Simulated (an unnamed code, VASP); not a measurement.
# Mg27HO26 (H_O): VASP beside the unnamed code, part 2 of 2

One calculation is typed for both programs; each brings its own data sets. How far apart do they land? Of the first pair: The structure shown is the start of the unnamed-code relaxation below; VASP solves that cell, so the two are compared at the walk's first step.

VASP 6.6.1 and the unnamed code.

So far. Step 3 (VASP: single point, HSE06, start cell, pair 1): The run ends at a pressure of 5.03 GPa, with forces up to 0.076 eV/Å.

### 4. Comparison

Known differences besides the potentials themselves: exact exchange at q = 0 is treated differently, which shows on coarse meshes; VASP keeps PBE cores, the unnamed code makes them for the functional; fixed occupations in the unnamed code, narrow Gaussian smearing in VASP; the cutoff is 420 eV in the unnamed code and 520 eV in VASP (PREC = Accurate, projectors in real space); VASP takes a coarser grid for exact exchange (PRECFOCK = Fast); VASP's log warns that its k mesh lacks the lattice's symmetry, so the two programs may sample other points. Total energies have different zeros and are not compared.

The largest component of a force difference here is 73 meV/Å. The cell carries a charge of -1 e against a uniform background, so its pressure also hangs on how the neutralising background is counted, and in a defect's cell a gap may be the spacing between its levels.

### 5. The unnamed code: relaxation, HSE06

This run makes the geometry at which the two programs are then compared.

The structure compared here is the end of the unnamed-code relaxation.

This is the run of step 2 again, met here at its other cell.

### 6. VASP: single point, HSE06, relaxed atoms in a fixed cell, pair 2

The same cell, functional and mesh now go to VASP, with its own data sets.

The run reads the wave functions of an earlier VASP run, which isn't shown here.

INCAR

```
SYSTEM = Mg27HO26
PREC = Accurate
ENCUT = 520
EDIFF = 1E-06
NELM = 100
ISMEAR = 0
SIGMA = 0.01
LREAL = Auto
ALGO = Normal
LHFCALC = .TRUE.
AEXX = 0.25
GGA = PE
HFSCREEN = 0.208
LASPH = .TRUE.
NELECT = 212
NBANDS = 143
PRECFOCK = Fast
LORBIT = 11
LWAVE = .FALSE.
LCHARG = .FALSE.
ISIF = 2
ISYM = 0
```

POSCAR

```
Mg27HO26
1.0
    0.0000000000      6.3112429200      6.3112429200
    6.3112429200      0.0000000000      6.3112429200
    6.3112429200      6.3112429200      0.0000000000
Mg O H
27 26 1
Direct
    0.0017354869      0.0006012272      0.0018378923
    0.0014718546      0.0003278729      0.3355230962
    0.0019326291      0.0008066581      0.6679848330
    0.0014674187      0.3342913455      0.0015692936
    0.0021098112      0.3348042996      0.3360361408
    0.9997962980      0.3352379008      0.6685407543
    0.0019338418      0.6667655795      0.0020359817
    0.9998140330      0.6672930597      0.3364833683
    0.0005239471      0.6671169615      0.6683591295
    0.3354213141      0.0003273512      0.0015740601
    0.3359390046      0.0009606958      0.3360385662
    0.3363702906      0.9986494951      0.6685466158
    0.3359348199      0.3348021449      0.0022111425
    0.3401476836      0.3389727040      0.3402518912
    0.3347210475      0.3335829102      0.6670552478
    0.3363808104      0.6672923929      0.9999168557
    0.3347458289      0.6657835165      0.3348498460
    0.3404244571      0.6657981631      0.6670490035
    0.6678847895      0.0008057919      0.0020347468
    0.6684441624      0.9986507587      0.3364739253
    0.6682520414      0.9993792370      0.6683542433
    0.6684393438      0.3352380471      0.9998988430
    0.6669528084      0.3335843787      0.3348205330
    0.6669374738      0.3392819957      0.6670392763
    0.6682564040      0.6671162433      0.0006296459
    0.6669458391      0.6657980921      0.3405273762
    0.6685016598      0.6673551159      0.6686034035
    0.1685060038      0.1673738822      0.1686082077
    0.1683675646      0.1672215634      0.5026229581
    0.1680190968      0.1668782180      0.8358202535
    0.1683714861      0.5013783866      0.1684738807
    0.1439959852      0.5076880872      0.5089500022
    0.1671144255      0.5003464914      0.8364247868
    0.1680254305      0.8345697838      0.1681280224
    0.1671120880      0.8351880312      0.5015814039
    0.1679478634      0.8340527674      0.8352980739
    0.5025237963      0.1672197067      0.1684677208
    0.5088386642      0.1428201778      0.5089432828
    0.5014755944      0.1659834049      0.8364154514
    0.5088455344      0.5076844507      0.1441031724
    0.5017268059      0.5005744687      0.8388582311
    0.5014805811      0.8351884172      0.1672122411
    0.5017261639      0.8375938715      0.5018291314
    0.5012453081      0.8343555329      0.8356204014
    0.8357171653      0.1668792264      0.1681230153
    0.8363122389      0.1659848859      0.5015769279
    0.8351930470      0.1668072662      0.8352938496
    0.8363222093      0.5003480111      0.1672144541
    0.8387576010      0.5005743066      0.5018288061
    0.8355096292      0.5001001902      0.8356146531
    0.8351955402      0.8340520981      0.1680506917
    0.8355163544      0.8343576058      0.5013476928
    0.8351871993      0.8340563535      0.8352858998
    0.4324906294      0.4313057507      0.4325969168
```

KPOINTS

```
Automatic mesh
0
Gamma
1 1 1
0.25 0.25 0.25
```

The projector-augmented-wave data sets are Mg, O and H (PBE family, release 64).

Run with:

```sh
export OMP_NUM_THREADS=3
mpirun -np 1 vasp_std
```

Numbers of over 12 decimals in the logs are rounded to 6 here.

The log of the run:

```text
[banner, memory and clock lines left out]
running    1 mpi-ranks, on    1 nodes
[...]
Offloading initialized ...    1 GPUs detected
[...]
LDA part: xc-table for (Slater+PW92), standard interpolation
 [... a notice as in an earlier step ...]

 found WAVECAR, reading the header
 POSCAR, INCAR and KPOINTS ok, starting setup
[...]
reading WAVECAR
 the WAVECAR file was read successfully
 initial charge from wavefunction
 entering main loop
       N       E                     dE             d eps       ncg     rms          rms(c)
DAV:   1    -0.363344286319E+03   -0.36334E+03   -0.65267E+00  1200   0.753E+00    0.157E+00
DAV:   2    -0.363405181086E+03   -0.60895E-01   -0.18103E-01  1352   0.100E+00    0.991E-01
DAV:   3    -0.363389409438E+03    0.15772E-01   -0.11799E-02  1328   0.297E-01    0.622E-01
DAV:   4    -0.363385372310E+03    0.40371E-02   -0.43677E-03  1312   0.168E-01    0.402E-01
[...]
DAV:  10    -0.363383252798E+03    0.60313E-05   -0.29353E-06   904   0.669E-03    0.167E-02
DAV:  11    -0.363383250628E+03    0.21696E-05   -0.14707E-06   824   0.508E-03    0.998E-03
DAV:  12    -0.363383249849E+03    0.77990E-06   -0.44172E-07   680   0.293E-03
   1 F= -.36338325E+03 E0= -.36338325E+03  d E =-.104203E-21
```

From OUTCAR (step 6):

```text
  Total       15.8126552     15.8001605     15.8108387     -0.8431696     -0.8434465     -0.8480226
  in kB       50.3895752     50.3497590     50.3837868     -2.6868958     -2.6877783     -2.7023606
  external PRESSURE =      50.3743737 kB  Pullay stress =       0.0000000 kB

 POSITION                                       TOTAL-FORCE (eV/Angst)
 -----------------------------------------------------------------------------------
      0.01539      0.02255      0.01475         0.004346      0.004843      0.004306
      2.11964      2.12686      0.01136         0.013692      0.013956      0.005295
      4.22091      4.22801      0.01729        -0.015160     -0.014967      0.004031
      2.11970      0.01917      2.11906         0.013633      0.006377      0.013648
      4.23384      2.13412      2.12635         0.002925     -0.004746     -0.003941
      6.33509     10.52928      8.42573        -0.004066     -0.007273      0.001479
      4.22097      0.02505      4.22032        -0.015417      0.004878     -0.015165
      6.33508      8.43370     10.52152        -0.004369      0.000023     -0.007310
      8.42851      4.22148      4.21364        -0.011296      0.007862      0.008656
      0.01200      2.12686      2.11899         0.005492      0.013882      0.013461
      2.12688      4.24101      2.12626        -0.004145      0.003682     -0.004139
     10.52208      6.34227      8.42563        -0.006830     -0.004235      0.001421
      2.12697      2.13412      4.23318        -0.003818     -0.004744      0.002885
      4.28675      4.29417      4.28609         0.009817      0.009137      0.009789
[...]
-----------------------------------------------------------------------------------
    total drift:                                0.010340      0.000355      0.008253

  FREE ENERGIE OF THE ION-ELECTRON SYSTEM (eV)
  ---------------------------------------------------
  free  energy   TOTEN  =      -363.3832498486 eV

  energy  without entropy=     -363.3832498486  energy(sigma->0) =     -363.38324985

[... 1 further part left out ...]
```

The run ends at a pressure of 5.04 GPa, with forces up to 0.087 eV/Å.

### 7. Comparison

Compared:

```
              quantity  unnamed  VASP  difference
gap on the k mesh (eV)   2.706  2.340      +0.367
```

The largest component of a force difference here is 73 meV/Å. A gap on the mesh is an upper bound, since the band edges may lie between its points. The cell carries a charge of -1 e against a uniform background, so its pressure also hangs on how the neutralising background is counted, and in a defect's cell a gap may be the spacing between its levels.

### 8. What came out

| Quantity | Value |
| --- | --- |
| r.m.s. force difference (single point, HSE06, start cell, pair 1) | 15 meV/Å |
| r.m.s. force difference (single point, HSE06, relaxed atoms in a fixed cell, pair 2) | 15 meV/Å |
| difference in gap on the k mesh (single point, HSE06, relaxed atoms in a fixed cell, pair 2) | 0.37 eV |

**Reading.** The difference in gap on the k mesh is 0.37 eV (single point, HSE06, relaxed atoms in a fixed cell, pair 2), beyond the 0.08 eV picked in this series as the mark of a large difference. The data sets hold unlike numbers of valence electrons (428 in the unnamed code and 212 in VASP), so part of the differences may come from the potentials. What causes the difference of the single point, HSE06, start cell, pair 1 pair stays open here. By the marks of this series, far apart in the single point, HSE06, relaxed atoms in a fixed cell, pair 2 pair: the r.m.s. force difference, 15 meV/Å and the difference in gap on the k mesh, 0.37 eV. What causes the difference of the single point, HSE06, relaxed atoms in a fixed cell, pair 2 pair stays open here. Such differences can come from data sets, numerical settings and the points named under the comparisons, not from the functional's error against experiment.

### Rerun: VASP summed other k points than those typed

The log of VASP's single point in step 6 has this warning:

```text
 -----------------------------------------------------------------------------
|                                                                             |
|           W    W    AA    RRRRR   N    N  II  N    N   GGGG   !!!           |
|           W    W   A  A   R    R  NN   N  II  NN   N  G    G  !!!           |
|           W    W  A    A  R    R  N N  N  II  N N  N  G       !!!           |
|           W WW W  AAAAAA  RRRRR   N  N N  II  N  N N  G  GGG   !            |
|           WW  WW  A    A  R   R   N   NN  II  N   NN  G    G                |
|           W    W  A    A  R    R  N    N  II  N    N   GGGG   !!!           |
|                                                                             |
|     Your generating k-point grid is not commensurate with the symmetry      |
|     of the lattice. This can cause slow convergence with respect to         |
|     k-points for HF-type calculations.                                      |
|     Suggested SOLUTIONS:                                                    |
|      ) If not already the case, use automatic k-point generation,           |
|      ) and/or shift your grid to Gamma (G) (e.g. required for               |
|        hexagonal, fcc, and fcc-orthorhombic lattices).                      |
|      ) and/or set KBLOWUP = .FALSE.                                         |
|                                                                             |
 -----------------------------------------------------------------------------
```

KPOINTS asks for a 1×1×1 mesh shifted by a quarter step, which is 1 point. The lattice's rotations don't map that mesh onto itself, and even with ISYM = 0 VASP adds its images, so it ran on 4 points. The two programs therefore didn't have the same mesh.

The rerun sets ISYM = -1, which keeps the points as typed. It starts from fresh semilocal orbitals, as the first run did. Changes to INCAR:

```diff
-ISYM = 0
+ISYM = -1
```

VASP rounds the bands to 160 for these ranks. Started by `mpirun -np 32 vasp_std`, it ends with:

```text
DAV:  10    -0.364053923295E+03    0.59367E-05   -0.26840E-06   288   0.595E-03    0.162E-02
DAV:  11    -0.364053921202E+03    0.20926E-05   -0.12724E-06   288   0.443E-03    0.965E-03
DAV:  12    -0.364053920467E+03    0.73499E-06   -0.40529E-07   224   0.261E-03
   1 F= -.36405392E+03 E0= -.36405392E+03  d E =-.139390E-25
```

Before and after:

| run | k points | energy (eV) | gap (eV) | pressure (GPa) | largest force (eV/Å) |
| --- | --- | --- | --- | --- | --- |
| first run | 4 | -363.3832 | 2.340 | 5.04 | 0.087 |
| rerun | 1 | -364.0539 | 2.721 | 4.80 | 0.020 |

The warning on the mesh is gone from the rerun's log. The first run was on 1 × NVIDIA H100 80GB HBM3 (shared with other runs) with 1 MPI rank × 3 threads of AMD EPYC 7R13 (Zen 3), shared host. The rerun used another build of VASP 6.6.1, on 32 MPI ranks of AMD EPYC (Zen 3) in a virtual machine, shared host.

Other runs of this study shared this setting, and were rerun too:

| run | quantity | first | rerun |
| --- | --- | --- | --- |
| HSE06 single point | pressure (GPa) | 5.03 | 4.79 |
|  | largest force (eV/Å) | 0.076 | 0.052 |

The energy goes from -363.3832 to -364.0539 eV, the gap goes from 2.340 to 2.721 eV (+16.3 %) and the largest force goes from 0.087 to 0.020 eV/Å (-76.6 %). Single force components change by up to 0.082 eV/Å. The rerun's values are the ones to compare with the unnamed code's, although the first run had more k points.

Beside the unnamed code, whose run is unchanged (differences are the unnamed code less VASP):

| quantity | unnamed code | VASP, first | VASP, rerun | difference, first | difference, rerun |
| --- | --- | --- | --- | --- | --- |
| gap (eV), HSE06 single point (step 6) | 2.706 | 2.340 | 2.721 | +0.367 | -0.015 |

The rerun lies closer to the unnamed code, so VASP's set-up was at least part of the first difference there. The r.m.s. difference from the unnamed code's forces, HSE06 single point, goes from 15 to 3.9 meV/Å. The r.m.s. difference from the unnamed code's forces, HSE06 single point (step 6), goes from 15 to 3.8 meV/Å.

[Lines on the potential files, build, host, timing and source positions are cut from VASP's logs without a mark.]

[Logs are printed without paths, hosts, clocks, repeated set-up lines and the standing remarks that a program may print on its own settings, such as how far it seeks lower states.]

[Hosts, paths, dates, database ids (printed as entryN), source tags and the programs' standing remarks are cut or masked in the printed files.]

[VASP runs that did not converge can be left out without a line of their own.]
